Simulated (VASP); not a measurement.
# HfS2: G0W0 gap of a sheet against vacuum, part 5 of 5

How does the G0W0 gap of a single sheet of HfS2 depend on the vacuum between its repeats?

VASP 6.6.1, plane waves and PAW; the level of theory is named at each step.

So far, quasiparticle gap on the mesh (eV): step 5 (G0W0, box 11 Å, bands in the sums 312) 3.38; step 8 (G0W0, box 12.5 Å, bands in the sums 352, height 12.5) 3.43; step 11 (G0W0, box 14 Å, bands in the sums 392, height 14) 3.47.

### Step 14. G0W0, box 18 Å, bands in the sums 504, height 18

This step: G0W0 on PBE; plane waves and PAW (Hf_sv_GW, S_GW) (VASP 6.6.1).

File INCAR:

```
SYSTEM = HfS2
PREC = Accurate
ENCUT = 330
ISMEAR = 0
SIGMA = 0.01
LREAL = .FALSE.
GGA = PE
NBANDS = 504
LASPH = .TRUE.
ALGO = EVGW0
NELMGW = 1
ENCUTGW = 90
NOMEGA = 48
PRECFOCK = Fast
NBANDSGW = 24
LWAVE = .FALSE.
LCHARG = .FALSE.
```

File POSCAR:

```
HfS2
1.0
    4.0792851200      0.0000000000      0.0000000000
   -2.0396425600      3.5327645432      0.0000000000
    0.0000000000      0.0000000000     18.0000000000
Hf S
1 2
Direct
    0.0000000000      0.0000000000      0.5000000000
    0.3333333333      0.6666666667      0.5676433119
    0.6666666667      0.3333333333      0.4323566881
```

File KPOINTS:

```
Automatic mesh
0
Gamma
9 9 1
0 0 0
```

Potentials, in the order of the species: Hf_sv_GW and S_GW (PBE family, release 64).

On the command line:

```console
$ mpirun -np 8 vasp_std
```

Log:

```text
[banner, memory and clock lines left out]
running    8 mpi-ranks, on    1 nodes
[...]
[... a notice as in an earlier step ...]

 [... a notice as in an earlier step ...]

 LDA part: xc-table for (Slater+PW92), standard interpolation
 found WAVECAR, reading the header
 POSCAR, INCAR and KPOINTS ok, starting setup
[...]
reading WAVECAR
 the WAVECAR file was read successfully
 initial charge from wavefunction
 available memory per node:     87.39 GB, setting MAXMEM to     89490

 The Fermi energy was updated, please check that it is located mid-gap
 values below the HOMO (VB) or above the LUMO (CB) will cause erroneous energies
 E-fermi :  -2.6798

 calculate exact exchange contribution
 the WAVEDER file was read successfully
 [... a notice as in an earlier step ...]

energies w=
    0.000    0.000    0.914    0.000    1.825    0.000    2.728    0.000
    3.622    0.000    4.504    0.000    5.371    0.000    6.223    0.000
    7.060    0.000    7.882    0.000    8.689    0.000    9.483    0.000
[...]
total number of BLAS operations      33140.07 Gflops
NQ=   8    0.3333    0.1111    0.0000,
|.........|.........|.........|.........|.........|.........|.........|.........
[... 15 lines left out ...]
|.........|.........|.........|.........|.........|.........|.........|.........
 performed      28866000 updates of chi_q(r,r)
 total number of BLAS operations      58615.51 Gflops
 resolving degeneracies of screened two electron integrals

 calculate QP shifts <psi_nk| G(iteration)W_0 |psi_nk>: iteration 1
 entering main loop
```

Wall time 14 min (8 MPI ranks of AMD EPYC 7R43, shared host); peak memory 6.2 GiB.

Parts of OUTCAR (step 14):

```text
 QP shifts <psi_nk| G(iteration)W_0 |psi_nk>: iteration 1
 for sc-GW calculations column KS-energies equals QP-energies in previous step
 and V_xc(KS)=  KS-energies - (<T + V_ion + V_H > + <T+V_H+V_ion>^1  + <V_x>^1)
 k-point   1 :       0.0000    0.0000    0.0000
  band No.  KS-energies  QP-energies   sigma(KS)   V_xc(KS)     V^pw_x(r,r')   Z            occupation Imag(sigma)
    ...
      9      -6.4838      -7.5371     -13.1701     -11.7559     -15.5939       0.7448       2.0000       0.6674
     10      -3.9234      -4.7345     -14.3525     -13.2776     -15.7403       0.7545       2.0000       0.2912
     11      -3.9234      -4.7345     -14.3525     -13.2776     -15.7403       0.7545       2.0000       0.2912
     12      -3.8943      -4.8061     -13.0999     -11.8840     -14.6415       0.7500       2.0000       0.3618
     13      -1.7915      -0.8381     -11.1909     -12.4439      -7.3098       0.7610       0.0000      -0.3929
     14      -1.7915      -0.8381     -11.1909     -12.4439      -7.3098       0.7610       0.0000      -0.3929
     15      -1.0361      -0.2736     -10.2671     -11.2766      -6.2173       0.7554       0.0000      -0.4642
     16       1.7059       2.2315      -5.6265      -6.2575      -2.9161       0.8328       0.0000      -0.3519
    ...

[... 1 part as in an earlier step ...]

[... 2 further parts left out ...]
[key lines of the parts left out:]
E-fermi :  -2.6798
```

The gap is now 3.562 eV, +185 meV against the lowest cell. Of the change against the lowest cell, +1 meV is already in the starting gap. The sheet keeps a typed, unrelaxed lattice constant, and the Coulomb interaction between its repeats isn't cut. Spin-orbit coupling is left out. VASP warns that the automatic setting of its frequency mesh failed and advises more k points, so the value is in doubt.

### Step 15. Ground state with more vacuum, box 23 Å, height 23

This step: PBE; plane waves and PAW (Hf_sv_GW, S_GW) (VASP 6.6.1).

The cell is made 23 Å high around the same sheet, and the chain is run again; the band count grows with the volume, so that the sums reach the same energy.

File INCAR:

```
SYSTEM = HfS2
PREC = Accurate
ENCUT = 330
EDIFF = 1E-08
NELM = 100
ISMEAR = 0
SIGMA = 0.01
LREAL = .FALSE.
ALGO = Normal
GGA = PE
NBANDS = 18
LASPH = .TRUE.
LORBIT = 11
LWAVE = .TRUE.
LCHARG = .FALSE.
KPAR = 8
```

File POSCAR:

```
HfS2
1.0
    4.0792851200      0.0000000000      0.0000000000
   -2.0396425600      3.5327645432      0.0000000000
    0.0000000000      0.0000000000     23.0000000000
Hf S
1 2
Direct
    0.0000000000      0.0000000000      0.5000000000
    0.3333333333      0.6666666667      0.5529382441
    0.6666666667      0.3333333333      0.4470617559
```

KPOINTS is that of step 14.

On the command line:

```console
$ mpirun -np 8 vasp_std
```

Log:

```text
[... set-up lines as in an earlier step ...]
 entering main loop
       N       E                     dE             d eps       ncg     rms          rms(c)
DAV:   1     0.188690045902E+03    0.18869E+03   -0.85436E+03   568   0.677E+02
DAV:   2    -0.112961517176E+02   -0.19999E+03   -0.19629E+03   692   0.209E+02
DAV:   3    -0.286110615730E+02   -0.17315E+02   -0.17294E+02   582   0.752E+01
DAV:   4    -0.289423164964E+02   -0.33125E+00   -0.33104E+00   734   0.101E+01
[...]
DAV:  28    -0.249654634055E+02   -0.56028E-07   -0.12310E-10   444   0.622E-05    0.113E-04
DAV:  29    -0.249654634182E+02   -0.12740E-07   -0.46878E-11   378   0.359E-05    0.345E-05
DAV:  30    -0.249654634201E+02   -0.18540E-08    0.33610E-12   344   0.226E-05
   1 F= -.24965463E+02 E0= -.24965463E+02  d E =-.573169E-79
 writing wavefunctions
```

Wall time 38 s (8 MPI ranks); peak memory 2.4 GiB; 4.7 min of CPU time.

Parts of OUTCAR (step 15):

```text
  Total       -6.3683771     -6.3683771     -0.1778902      0.0000000      0.0000000      0.0000000
  in kB      -30.7831294    -30.7831294     -0.8598766      0.0000000      0.0000000      0.0000000
  external PRESSURE =     -20.8087118 kB  Pullay stress =       0.0000000 kB

 POSITION                                       TOTAL-FORCE (eV/Angst)
 -----------------------------------------------------------------------------------
      0.00000      0.00000     11.50000         0.000000      0.000000      0.000000
     -0.00000      2.35518     12.71758        -0.000000      0.000000      0.043692
      2.03964      1.17759     10.28242         0.000000     -0.000000     -0.043692
 -----------------------------------------------------------------------------------
    total drift:                               -0.000000     -0.000000      0.000000

  FREE ENERGIE OF THE ION-ELECTRON SYSTEM (eV)
  ---------------------------------------------------
  free  energy   TOTEN  =       -24.9654634201 eV

  energy  without entropy=      -24.9654634201  energy(sigma->0) =      -24.96546342

[... 1 part as in an earlier step ...]

[... 2 further parts left out ...]
[key lines of the parts left out:]
E-fermi :  -4.0660
```

### Step 16. Empty bands, box 23 Å, height 23

The empty bands are made again, for the run that follows.

File INCAR:

```
SYSTEM = HfS2
PREC = Accurate
ENCUT = 330
ISMEAR = 0
SIGMA = 0.01
LREAL = .FALSE.
GGA = PE
NBANDS = 648
LASPH = .TRUE.
ALGO = Exact
NELM = 1
LWAVE = .TRUE.
LCHARG = .FALSE.
LOPTICS = .TRUE.
NEDOS = 1000
CSHIFT = 0.1
```

POSCAR is that of step 15.

KPOINTS is that of step 15.

On the command line:

```console
$ mpirun -np 8 vasp_std
```

Log:

```text
[banner, memory and clock lines left out]
running    8 mpi-ranks, on    1 nodes
[...]
[... a notice as in an earlier step ...]

 LDA part: xc-table for (Slater+PW92), standard interpolation
 found WAVECAR, reading the header
  number of bands has changed, file:    18 present:   648
  trying to continue reading WAVECAR, but it might fail
 POSCAR, INCAR and KPOINTS ok, starting setup
[...]
reading WAVECAR
 random initialization beyond band           18
 the WAVECAR file was read successfully
 initial charge from wavefunction
 entering main loop
       N       E                     dE             d eps       ncg     rms          rms(c)
DIA:   1    -0.249654634221E+02   -0.24965E+02    0.00000E+00     0   0.000E+00
   1 F= -.24965463E+02 E0= -.24965463E+02  d E =-.431531E-53
 writing wavefunctions
 optical routines
 imaginary and real dielectric function
 recalculating local potential from charge density
 direction            1
 direction            2
 direction            3
```

It took 8.8 min on 8 MPI ranks; peak memory 7.4 GiB; 70 min of CPU time.

OUTCAR, selected parts (step 16):

```text
  Total       -6.3683776     -6.3683776     -0.1779034      0.0000000      0.0000000      0.0000000
  in kB      -30.7831316    -30.7831316     -0.8599402      0.0000000      0.0000000      0.0000000
  external PRESSURE =     -20.8087345 kB  Pullay stress =       0.0000000 kB

 POSITION                                       TOTAL-FORCE (eV/Angst)
 -----------------------------------------------------------------------------------
      0.00000      0.00000     11.50000         0.000000      0.000000      0.000000
     -0.00000      2.35518     12.71758         0.000000      0.000000      0.043693
      2.03964      1.17759     10.28242        -0.000000      0.000000     -0.043693
 -----------------------------------------------------------------------------------
    total drift:                               -0.000000      0.000000      0.000000

  FREE ENERGIE OF THE ION-ELECTRON SYSTEM (eV)
  ---------------------------------------------------
  free  energy   TOTEN  =       -24.9654634221 eV

  energy  without entropy=      -24.9654634221  energy(sigma->0) =      -24.96546342

[... 1 part as in an earlier step ...]

[... 2 further parts left out ...]
[key lines of the parts left out:]
E-fermi :  -4.0909
```

WAVECAR now holds 648 bands for 24 electrons.

### Step 17. G0W0, box 23 Å, bands in the sums 648, height 23

This step: G0W0 on PBE; plane waves and PAW (Hf_sv_GW, S_GW) (VASP 6.6.1).

File INCAR:

```
SYSTEM = HfS2
PREC = Accurate
ENCUT = 330
ISMEAR = 0
SIGMA = 0.01
LREAL = .FALSE.
GGA = PE
NBANDS = 648
LASPH = .TRUE.
ALGO = EVGW0
NELMGW = 1
ENCUTGW = 90
NOMEGA = 48
PRECFOCK = Fast
NBANDSGW = 24
LWAVE = .FALSE.
LCHARG = .FALSE.
```

POSCAR is that of step 16.

KPOINTS is that of step 16.

On the command line:

```console
$ mpirun -np 8 vasp_std
```

Log:

```text
[banner, memory and clock lines left out]
running    8 mpi-ranks, on    1 nodes
[...]
[... a notice as in an earlier step ...]

 [... a notice as in an earlier step ...]

 LDA part: xc-table for (Slater+PW92), standard interpolation
 found WAVECAR, reading the header
 POSCAR, INCAR and KPOINTS ok, starting setup
[...]
reading WAVECAR
 the WAVECAR file was read successfully
 initial charge from wavefunction
 available memory per node:     95.25 GB, setting MAXMEM to     97539

 The Fermi energy was updated, please check that it is located mid-gap
 values below the HOMO (VB) or above the LUMO (CB) will cause erroneous energies
 E-fermi :  -3.3099

 calculate exact exchange contribution
 the WAVEDER file was read successfully
 [... a notice as in an earlier step ...]

energies w=
    0.000    0.000    0.922    0.000    1.841    0.000    2.752    0.000
    3.653    0.000    4.542    0.000    5.416    0.000    6.275    0.000
    7.118    0.000    7.946    0.000    8.759    0.000    9.559    0.000
[...]
total number of BLAS operations      69582.84 Gflops
NQ=   8    0.3333    0.1111    0.0000,
|.........|.........|.........|.........|.........|.........|.........|.........
[... 3 lines left out ...]
|.........|.........|.........|.........|.........|.........|.........|.........
 performed      28289000 updates of chi_q(r,r)
 total number of BLAS operations      92974.33 Gflops
NQ=  10    0.2222    0.2222    0.0000,
|.........|.........|.........|.........|.........|.........|.........|.........
 performed      31484000 updates of chi_q(r,r)
 total number of BLAS operations     103743.38 Gflops
NQ=  11    0.3333    0.2222    0.0000,
|.........|.........|.........|.........|.........|.........|.........|.........
 performed      35239000 updates of chi_q(r,r)
 total number of BLAS operations     116634.06 Gflops
NQ=  12    0.3333    0.3333    0.0000,
|.........|.........|.........|.........|.........|.........|.........|.........
 performed      37190000 updates of chi_q(r,r)
 total number of BLAS operations     123251.38 Gflops
 resolving degeneracies of screened two electron integrals

 calculate QP shifts <psi_nk| G(iteration)W_0 |psi_nk>: iteration 1
 entering main loop
```

Run time: 22 min. Hardware: 8 MPI ranks; peak memory 9.2 GiB.

From OUTCAR (step 17):

```text
 QP shifts <psi_nk| G(iteration)W_0 |psi_nk>: iteration 1
 for sc-GW calculations column KS-energies equals QP-energies in previous step
 and V_xc(KS)=  KS-energies - (<T + V_ion + V_H > + <T+V_H+V_ion>^1  + <V_x>^1)
 k-point   1 :       0.0000    0.0000    0.0000
  band No.  KS-energies  QP-energies   sigma(KS)   V_xc(KS)     V^pw_x(r,r')   Z            occupation Imag(sigma)
    ...
      9      -7.1140      -8.2103     -13.2231     -11.7560     -15.5913       0.7472       2.0000       0.6626
     10      -4.5536      -5.4093     -14.4082     -13.2776     -15.7495       0.7569       2.0000       0.2884
     11      -4.5536      -5.4093     -14.4082     -13.2776     -15.7495       0.7569       2.0000       0.2884
     12      -4.5244      -5.4786     -13.1527     -11.8839     -14.6400       0.7521       2.0000       0.3573
     13      -2.4217      -1.4306     -11.1454     -12.4439      -7.3019       0.7633       0.0000      -0.3851
     14      -2.4217      -1.4306     -11.1454     -12.4439      -7.3019       0.7633       0.0000      -0.3851
     15      -1.6663      -0.8679     -10.2227     -11.2765      -6.2117       0.7577       0.0000      -0.4569
     16       1.0800       1.6486      -5.6435      -6.3247      -2.9539       0.8346       0.0000      -0.3469
    ...

[... 1 part as in an earlier step ...]

[... 2 further parts left out ...]
[key lines of the parts left out:]
E-fermi :  -3.3099
```

The gap is now 3.643 eV, +266 meV against the lowest cell. Of the change against the lowest cell, +1 meV is already in the starting gap. The sheet keeps a typed, unrelaxed lattice constant, and the Coulomb interaction between its repeats isn't cut. Spin-orbit coupling is left out. VASP warns that the automatic setting of its frequency mesh failed and advises more k points, so the value is in doubt.

### Step 18. Summary

This step: GW series: G0W0 on PBE; plane waves and PAW (VASP 6.6.1).

No new run; the numbers come from the runs before.

Gaps by cell height:

| cell height (Å) | bands | Kohn-Sham gap at PBE (eV) | quasiparticle gap (eV) | direct quasiparticle gap (eV) | cost (core minutes) |
| --- | --- | --- | --- | --- | --- |
| 11 | 312 | 1.776 | 3.377 | 3.471 | 65.88 |
| 12.5 | 352 | 1.776 | 3.43 | 3.523 | 66.81 |
| 14 | 392 | 1.776 | 3.473 | 3.566 | 87.75 |
| 18 | 504 | 1.776 | 3.562 | 3.655 | 150.3 |
| 23 | 648 | 1.776 | 3.643 | 3.734 | 247.1 |

### Step 19. Outcome

| Item | Value |
| --- | --- |
| G0W0 on PBE, 312 bands, ENCUTGW 90 eV, NOMEGA 48, mesh 9×9×1 | 1.776 → 3.377 eV |

What this shows: G0W0 gives a quasiparticle gap of 3.377 eV on the mesh in the lowest cell, 1.60 eV over the PBE gap on the same mesh. On mesh and path the starting valence top lies at (0.152, 0.152) and the conduction bottom at Γ, so the starting gap is indirect. The GW mesh misses an edge: at the starting level the gap along the path is 0.02 eV smaller, and with that offset the quasiparticle gap would be about 3.36 eV. From a height of 11 to 23 Å the starting gap changes by +1 meV and the G0W0 gap by +266 meV: the repeated sheets screen one another through the long-range Coulomb interaction, which isn't cut here. A line against one over the height, fitted to all points, misses them by up to 7 meV and gives 3.88 eV at infinite height. Fitted without the tallest cell, the line predicts 3.623 eV for it, against 3.643 eV computed. The in-plane mesh is fixed, and for a sheet its error grows with the height, so the extrapolated value isn't the converged gap of the free sheet. Bands, response cutoff and mesh weren't tested for convergence. Spin-orbit coupling is left out; with Hf in the cell it can split or shift band edges, by an amount that depends on which atoms form them and isn't tested here. The in-plane lattice constant was typed and not relaxed; the sheet is stretched, by 7.1 N/m, and the gaps belong to that strained sheet. VASP warned that the automatic setting of its frequency mesh failed, and advised more k points, in all GW runs. Those values are in doubt. Not tabulated here, as repeats of values shown or as unfit to read for their mesh, reference level or band range: pressures of a box with vacuum or a charge (ground state, ground state with more vacuum, relaxation); gaps (empty bands, relaxation); eps2 curves (empty bands); eps1 curves and static values (empty bands).

### Going back to the frequency grid

The log of the run of step 17 holds a warning that should have been acted on:

```text
 -----------------------------------------------------------------------------
|                                                                             |
|           W    W    AA    RRRRR   N    N  II  N    N   GGGG   !!!           |
|           W    W   A  A   R    R  NN   N  II  NN   N  G    G  !!!           |
|           W    W  A    A  R    R  N N  N  II  N N  N  G       !!!           |
|           W WW W  AAAAAA  RRRRR   N  N N  II  N  N N  G  GGG   !            |
|           WW  WW  A    A  R   R   N   NN  II  N   NN  G    G                |
|           W    W  A    A  R    R  N    N  II  N    N   GGGG   !!!           |
|                                                                             |
|     Automatic setting of frequency mesh for GW failed. Frequency mesh       |
|     properly not suitable for determining QP energies. Consider             |
|     increasing number of kpoints.                                           |
|                                                                             |
 -----------------------------------------------------------------------------
```

NOMEGA = 48 has to cover frequencies up to 200 eV, and near 10 eV its points are 0.79 eV apart. Its first step, 0.92 eV, is too large beside a starting gap of 1.78 eV. The warning suggests more k points, but the grid itself can be refined on the same mesh. Unless CSHIFT is set, fewer frequencies also mean a wider broadening of the response, and a wide broadening shifts the quasiparticle levels.

The rerun takes more frequencies, sets the end of the grid's dense part (OMEGAMAX), and fixes CSHIFT so that grid and broadening can be tested one at a time. After a fresh ground state and empty bands, the GW step runs with these changes:

```diff
-NOMEGA = 48
+NOMEGA = 384
+MAXMEM = 1400
+OMEGAMAX = 30
+CSHIFT = 0.2
```

MAXMEM only caps each rank's memory. Started by `mpirun -np 27 vasp_std`, it gives these band edges in OUTCAR:

```text
 k-point   6 :       0.1111    0.1111    0.0000
  band No.  KS-energies  QP-energies   sigma(KS)   V_xc(KS)     V^pw_x(r,r')   Z            occupation Imag(sigma)
    ...
     12      -4.1982      -4.9062     -13.6457     -12.6574     -15.2316       0.7164       2.0000       0.0468
    ...
 k-point   1 :       0.0000    0.0000    0.0000
  band No.  KS-energies  QP-energies   sigma(KS)   V_xc(KS)     V^pw_x(r,r')   Z            occupation Imag(sigma)
    ...
     13      -2.4217      -1.6412     -11.3732     -12.4439      -7.3019       0.7289       0.0000      -0.0651
```

All runs of the test:

| run | NOMEGA | OMEGAMAX (eV) | CSHIFT (eV) | spacing near 10 eV (eV) | grid warning | gap (eV) | wall time |
| --- | --- | --- | --- | --- | --- | --- | --- |
| first run | 48 | default | default | 0.79 | yes | 3.643 | 22 min |
| the same again | 48 | default | default | 0.79 | yes | 3.643 | 9.4 min |
| test | 192 | 30 | 0.4 | 0.30 | no | 3.295 | 14 min |
| test | 192 | 30 | 0.2 | 0.30 | no | 3.266 | 15 min |
| rerun | 384 | 30 | 0.2 | 0.15 | no | 3.265 | 22 min |

Doubling the grid from 192 to 384 points moves the gap by 1 meV, and the warning is gone. Halving the broadening from 0.4 to 0.2 eV moves it by 29 meV. So the frequency integration is now good to about 0.03 eV. The first run was on 8 MPI ranks of AMD EPYC 7R43 (Zen 3), shared host. The new runs used another build of VASP 6.6.1, on 27 MPI ranks of AMD EPYC (Zen 4) in a virtual machine, shared host.

Each of these GW runs was repeated in this way:

| run | first gap (eV) | rerun (eV) | change (eV) | direct gap (eV) | NOMEGA | last doubling (eV) | wall time, on various hosts |
| --- | --- | --- | --- | --- | --- | --- | --- |
| G0W0 on PBE, 312 bands, third cell vector 11.000 Å | 3.377 | 3.070 | -0.307 | 3.471 → 3.168 | 48 → 384 | -0.004 | 6.7 min (8 ranks) → 5.5 min (13 ranks) |
| G0W0 on PBE, 352 bands, third cell vector 12.500 Å | 3.430 | 3.103 | -0.327 | 3.523 → 3.201 | 48 → 384 | -0.005 | 6.8 min (8 ranks) → 6.8 min (16 ranks) |
| G0W0 on PBE, 392 bands, third cell vector 14.000 Å | 3.473 | 3.132 | -0.341 | 3.566 → 3.229 | 48 → 384 | -0.005 | 8.8 min (8 ranks) → 16 min (14 ranks) |
| G0W0 on PBE, 504 bands, third cell vector 18.000 Å (step 14) | 3.562 | 3.197 | -0.365 | 3.655 → 3.294 | 48 → 384 | -0.004 | 14 min (8 ranks) → 13 min (14 ranks) |
| G0W0 on PBE, 648 bands, third cell vector 23.000 Å (step 17) | 3.643 | 3.265 | -0.378 | 3.734 → 3.361 | 48 → 384 | -0.001 | 22 min (8 ranks) → 22 min (27 ranks) |

The coarse grids put every gap too high, by 0.31 to 0.38 eV. The reruns' values replace them. The error isn't the same in every run: differences between these gaps change by up to 0.07 eV, so comparisons between the runs should be read from the reruns too. Anything else that rests on VASP's first quasiparticle levels still carries the first grid's error. The reruns keep the bands, response cutoff and k mesh of the first, so they say nothing about convergence in those.

[Lines on the potential files, build, host, timing and source positions are cut from VASP's logs without a mark.]

[Logs are printed without paths, hosts, clocks, repeated set-up lines and the standing remarks that a program may print on its own settings, such as how far it seeks lower states.]

[Hosts, paths, dates, database ids (printed as entryN), source tags and the programs' standing remarks are cut or masked in the printed files.]

[Pressures printed for these runs are not shown converged in the cutoff: they can be off by several GPa and have the wrong sign.]

[In band tables of VASP the shares of atoms and orbitals are scaled to a sum of 1 inside the atoms' spheres.]
